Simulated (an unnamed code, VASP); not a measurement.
# SnGe: VASP beside the unnamed code, part 3 of 3

One calculation is typed for both programs; each brings its own data sets. How far apart do they land? The cell is taken from a series of runs on this material, whose earlier steps may have relaxed, scaled, displaced or heated it; both programs get it as it stands.

VASP 6.6.1 and the unnamed code.

So far: Starting point; the unnamed code: zone-centre phonons, PBEsol, pair 1; VASP: zone-centre phonons, PBEsol, pair 1; Side by side.

## (5) VASP: zone-centre phonons, PBEsol, pair 2

Level of this step: PBEsol; plane waves and PAW (Ge_d, Sn_d) (VASP).

Second derivatives magnify differences that forces hide, and they need a tight electronic threshold.

The input, INCAR:

```
SYSTEM = SnGe
PREC = Accurate
ENCUT = 500
EDIFF = 1E-08
NELM = 120
ISMEAR = 0
SIGMA = 0.01
LREAL = .FALSE.
ALGO = Normal
GGA = PS
NBANDS = 20
LORBIT = 11
LWAVE = .FALSE.
LCHARG = .FALSE.
ISIF = 2
LDIPOL = .TRUE.
IDIPOL = 3
DIPOL = 0.5 0.5 0.395
LVHAR = .TRUE.
IBRION = 8
LASPH = .TRUE.
GGA_COMPAT = .FALSE.
EFERMI = MIDGAP
NELMDL = -8
KPAR = 2
```

The input, POSCAR:

```
SnGe
1.0
    4.3855342382      0.0000000000      0.0000000000
   -2.1927671191      3.7235137838      0.0000000000
    0.0000000000      0.0000000000     25.3000000000
Ge Sn
1 1
Direct
    0.3322995209      0.6645990419      0.4096939173
    0.6677004791      0.3354009581      0.3808199167
```

The input, KPOINTS:

```
Automatic mesh
0
Gamma
9 9 1
0 0 0
```

Potentials, in the order of the species: Ge_d and Sn_d (PBE family, release 64).

The run is started by

```bash
> mpirun -np 2 vasp_std
```

Numbers of over 12 decimals in the logs are rounded to 6 here.

The program printed:

```text
[banner, memory and clock lines left out]
running    2 mpi-ranks, on    1 nodes
[...]
[... a notice as in an earlier step ...]

 LDA part: xc-table for (Slater+PW92), standard interpolation
 POSCAR, INCAR and KPOINTS ok, starting setup
[...]
entering main loop
       N       E                     dE             d eps       ncg     rms          rms(c)
DAV:   1     0.161347578488E+03    0.16135E+03   -0.13075E+04  1216   0.118E+03
DAV:   2     0.742698560653E+01   -0.15392E+03   -0.15127E+03  1200   0.258E+02
DAV:   3    -0.772394717445E+01   -0.15151E+02   -0.15109E+02  1380   0.105E+02
DAV:   4    -0.821285057744E+01   -0.48890E+00   -0.48849E+00  1220   0.230E+01
[...]
DAV:  26    -0.800823550988E+01   -0.58232E-07    0.22643E-10   980   0.119E-04    0.101E-05
DAV:  27    -0.800823553408E+01   -0.24203E-07    0.50604E-10   996   0.901E-05    0.407E-06
DAV:  28    -0.800823553942E+01   -0.53315E-08    0.76223E-10   852   0.529E-05
   1 F= -.80082355E+01 E0= -.80082355E+01  d E =-.724616E-52
[...]
RMM:  17    -0.219778587925E+00    0.46479E-06   -0.71967E-08  1988   0.104E-04    0.993E-05
RMM:  18    -0.219778692475E+00   -0.10455E-06   -0.58228E-08  2047   0.598E-05    0.871E-05
RMM:  19    -0.219778699485E+00   -0.70102E-08   -0.37008E-08  2042   0.406E-05    0.875E-05
 first order change of Fermi-energy   0.13015E-01
 force on displaced ion       2 direction 2 :   0.000  -8.734   0.097
 Linear response progress:
  Degree of freedom:   6/  6
       N       E                     dE             d eps       ncg     rms          rms(c)
RMM:   1    -0.225297164296E+00   -0.22530E+00    0.93142E-01  1153   0.111E+01
RMM:   2    -0.231615118027E+00   -0.63180E-02   -0.35124E-02  1891   0.173E+00    0.224E-01
RMM:   3    -0.224364673052E+00    0.72504E-02   -0.11913E-02  1791   0.851E-01    0.545E-02
RMM:   4    -0.224124797676E+00    0.23988E-03   -0.21432E-03  1871   0.468E-01    0.420E-02
[...]
RMM:  23    -0.224964072739E+00   -0.57504E-07    0.47742E-10  1958   0.339E-05    0.156E-06
RMM:  24    -0.224964088897E+00   -0.16158E-07   -0.30756E-10  2015   0.315E-05    0.127E-06
RMM:  25    -0.224964087629E+00    0.12681E-08    0.90399E-11  1890   0.272E-05    0.507E-07
 first order change of Fermi-energy   0.23524E+00
 force on displaced ion       2 direction 3 :   0.000   0.079  -5.876
 Linear response finished
```

Parts of OUTCAR (step 5):

```text
  Total       -0.8097062     -0.3316498     -0.0249396      0.0000000      0.0004193      0.0000000
  in kB       -3.1400896     -1.2861579     -0.0967173      0.0000000      0.0016262      0.0000000
  external PRESSURE =      -1.5076549 kB  Pullay stress =       0.0000000 kB

 POSITION                                       TOTAL-FORCE (eV/Angst)
 -----------------------------------------------------------------------------------
     -0.00000      2.47464     10.36526        -0.000000      0.001620      0.000340
      2.19277      1.24887      9.63474         0.000000     -0.001620     -0.000340
 -----------------------------------------------------------------------------------
    total drift:                                0.000001      0.001814     -0.000608

[... 2 further parts left out ...]
```

## (6) the unnamed code: zone-centre phonons, PBEsol, pair 2

The same cell, functional, mesh and smearing now go to the unnamed code, which takes its cutoff from its data sets.

The cell is taken from a series of runs on this material, whose earlier steps may have relaxed, scaled, displaced or heated it; both programs get it as it stands.

The input, input.yaml:

```yaml
crystal:
  lattice:
    - [4.3855342382, 0.0, 0.0]
    - [-2.1927671191, 3.7235137838, 0.0]
    - [0.0, 0.0, 25.3]
  atoms:
    - { symbol: Ge, position: [0.3322995209, 0.6645990419, 0.4096939173] }
    - { symbol: Sn, position: [0.6677004791, 0.3354009581, 0.3808199167] }
  periodic: [true, true, false]
kpoints:
  mp_grid: { grid: [9, 9, 1] }
hamiltonian:
  xc: pbesol
  pseudopotentials: { kind: paw, paw: { folder: soft_1 }, xc_functional: pbe }
scf:
  occupations: { method: gaussian, width: 0.01 }
output:
  eigenvalues: true
phonons:
  method: dfpt
```

The run is started by

```bash
> dft run input.yaml --threads 4 --pin off --max-ram 16384MiB --backend cpu --events-out ev --progress --plain --runs-dir out
```

The program printed:

```text
zone centre: on kpoints.mp_grid the ground state, and the responses unless they are solved on pairs of k-points, stand on 25 of the mesh's 81 k-points, reduced under 2 symmetry operations, with k and −k counted as one. Each operation leaves every solved displacement unchanged or reverses it
[...]
Crystal: 2 atoms, lattice volume = 413.139 Å³
[...]
k-point 2: bands = [... 10 lower, -14.2841, -8.6976, -6.2726, -5.6191, -2.9208, -2.1620, -0.3631, 0.3077]
  k-point 24: bands = [... 10 lower, -13.4514, -10.3960, -6.9549, -5.6212, -3.1630, -0.6946, -0.2304, 0.5065]
  ° read free of the cell's end (the report's vacuum.weakly_bound_levels)
[...]
ASR residual: 5.679e-5 → 0.000e0 eV/Å²; symmetrization residual: 1.745e-5 eV/Å²
  ASR residual per site (eV/Å²): 1.77e-5 5.68e-5
  Γ frequencies (cm⁻¹): 0.00 0.00 0.00 140.65 226.92 229.38
[...]
[key lines of the parts left out:]
SCF converged after 13 iterations
Free energy (F): -10202.168430 eV
Fermi energy:    -4.411179 eV
```

Elapsed: 42 s, on 4 threads of Arm Neoverse V1, shared host; peak memory 1.2 GiB.

## (7) Differences

Both answers:

| quantity | unnamed code | VASP | difference |
| --- | --- | --- | --- |
| frequency 1 of the sorted lists (cm⁻¹) | 0.0 | -55.7 | +55.7 |

That frequency is where the two lists differ most. Here are all the zone-centre modes by rising frequency (cm⁻¹; imaginary ones negative). Three are rigid translations and should lie at zero:

| program | modes |
| --- | --- |
| unnamed code | 0.0, 0.0, 0.0, 140.7, 226.9, 229.4 |
| VASP | -55.7, -0.3, -0.1, 137.7, 226.7, 229.2 |

Not compared: the zone-centre modes one by one (VASP has an acoustic mode far from zero). Where the cell holds vacuum, a pressure given here is an average over it and none of the material.

## (8) Outcome

| Quantity | Value |
| --- | --- |
| difference in frequency 1 of the sorted lists (zone-centre phonons, PBEsol, pair 1) | 56 cm⁻¹ |
| difference in frequency 1 of the sorted lists (zone-centre phonons, PBEsol, pair 2) | 56 cm⁻¹ |

In words: The difference in frequency 1 of the sorted lists is 56 cm⁻¹ (zone-centre phonons, PBEsol, pair 1). What causes the difference of the zone-centre phonons, PBEsol, pair 1 pair stays open here. What causes the difference of the zone-centre phonons, PBEsol, pair 2 pair stays open here. How closely two codes agree says nothing of how well the functional describes the real material.

## Going back: the dipole correction in a response run

Step 3, named below, is in an earlier part.

The input of VASP's phonon run in step 5 combines linear response (IBRION = 8) with the dipole correction (LDIPOL). VASP doesn't warn of that, but in this version the combination can spoil the modes that move atoms along the normal. The modes show it: a free slab can be moved in any direction at no cost, so three of them must be zero, yet only two lie within 10 cm⁻¹ of zero.

The rerun leaves the dipole correction out. Changes to INCAR:

```diff
-LDIPOL = .TRUE.
-IDIPOL = 3
-DIPOL = 0.5 0.5 0.395
-LVHAR = .TRUE.
-KPAR = 2
+KPAR = 8
```

KPAR shares the k points among the ranks. The runs of the test:

| run | LDIPOL |
| --- | --- |
| first run | on |
| rerun | off |
| finite displacements | on |

The modes in cm⁻¹, with imaginary ones negative and each column sorted, so that a row need not be the same vibration throughout:

| no. | first run | rerun | finite displacements | unnamed code, unchanged |
| --- | --- | --- | --- | --- |
| 1 | -55.7 | -0.4 | -0.2 | 0.0 |
| 2 | -0.3 | -0.2 | -0.1 | 0.0 |
| 3 | -0.1 | -0.1 | 0.0 | 0.0 |
| 4 | 137.7 | 140.1 | 140.3 | 140.7 |
| 5 | 226.7 | 226.8 | 226.8 | 226.9 |
| 6 | 229.2 | 229.3 | 229.2 | 229.4 |

Finite displacements (IBRION = 6) are an independent check, and do work with the dipole correction. Row by row, the rerun and that check differ by at most 0.3 cm⁻¹. The first run was on 2 MPI ranks of Intel Xeon Platinum 8488C (Sapphire Rapids), shared host. The new runs used another build of VASP 6.6.1, on 8 MPI ranks of AMD EPYC (Zen 4) in a virtual machine, shared host.

Other runs of this study shared this setting, and were rerun too (modes are numbered from the lowest):

| run | quantity | first | rerun |
| --- | --- | --- | --- |
| PBEsol phonon run, first cell vector 4.343 Å (step 3) | mode 1 (cm⁻¹) | -55.6 | -0.4 |
|  | mode 4 (cm⁻¹) | 137.5 | 140.1 |

Row by row, the first run and the rerun differ most at no. 1 (-55.7 against -0.4 cm⁻¹). Row by row, the rerun and the unnamed code differ by at most 0.6 cm⁻¹. These values supersede the first ones. Other numbers and conclusions above still rest on the first settings, and may be off too.

[Lines on the potential files, build, host, timing and source positions are cut from VASP's logs without a mark.]

[Logs are printed without paths, hosts, clocks, repeated set-up lines and the standing remarks that a program may print on its own settings, such as how far it seeks lower states.]

[Hosts, paths, dates, database ids (printed as entryN), source tags and the programs' standing remarks are cut or masked in the printed files.]

[VASP runs that did not converge can be left out without a line of their own.]
